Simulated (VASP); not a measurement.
MgO:

```
Mg O
1.0
     2.98209    0.00000    0.00000
    -1.49105    2.58257    0.00000
     0.00000    0.00000    2.63948
Mg O
1 1
Direct
  0.00000 0.00000 0.00000
  0.33333 0.66667 0.50000
```

This cell differs from its parent crystal: strain +0.015 along x and y, -0.015 along z.

Base run:

```yaml
Program: VASP 6.6.1
Functional: LDA
Potentials_or_basis: VASP PAW LDA potentials, release 64 (Mg_sv, O)
Cutoff: 600 eV
k_mesh: 9 × 9 × 8
Occupations: gaussian, width 0.05 eV
Spin: no spin polarisation
```

Its results: band gap on the k mesh 2.67 eV, indirect (least direct gap 3.02 eV); pressure -10.3 GPa.

Q: The run is repeated on the same cell with these changes: potentials or basis from VASP PAW LDA potentials, release 64 (Mg_sv, O) to VASP PAW LDA potentials, release 64 (Mg, O); cutoff from 600 eV to 520 eV; further incar settings from ALGO = Normal; EDIFF = 1e-06; NBANDS = 15 to ALGO = Normal; EDIFF = 1e-07; NBANDS = 11; valence electrons from 16 to 8. What comes out?

A: Band gap on the k mesh 2.65 eV, indirect (least direct gap 3.00 eV); pressure -12.0 GPa.

Caveats: the cutoff is under 1.25 times the usual one of these potentials, so pressure, stress and relaxed cells hold a basis-set (Pulay) error (some runs).

A k mesh can miss the band edges.

Refining the calculation:

There is a fault in the input of one of the VASP runs behind these results (MgO, LDA, 9×9×8 mesh, Mg_sv). ENCUT = 600 eV leaves little margin over the default cutoff (ENMAX) of the Mg_sv potential. An incomplete basis shows most in the stress, where it acts as a false pressure (Pulay stress), and so also in a relaxed cell. The usual choice for stresses is about 1.3 times the largest ENMAX.

So the calculation was run again with this line in the INCAR, all else as before:

```
ENCUT = 650
```

|  | first run | second run |
| --- | --- | --- |
| pressure (GPa) | -10.25 | -10.58 |
| gap on the k mesh (eV) | 2.67 | 2.67 |

With the change the pressure falls by 0.33 GPa. As far as this setting goes, the second run's values are the better ones. The other settings and the input cell are as before, and weren't tested.

Both runs used VASP 6.6.1, the later one in a build with local bug fixes that don't change this comparison. The second took 11 s on one core of an Intel Xeon 6975P-C, on a shared host.

Command line of the runs:

```sh
mpirun -np 1 vasp_std > vasp.out
```
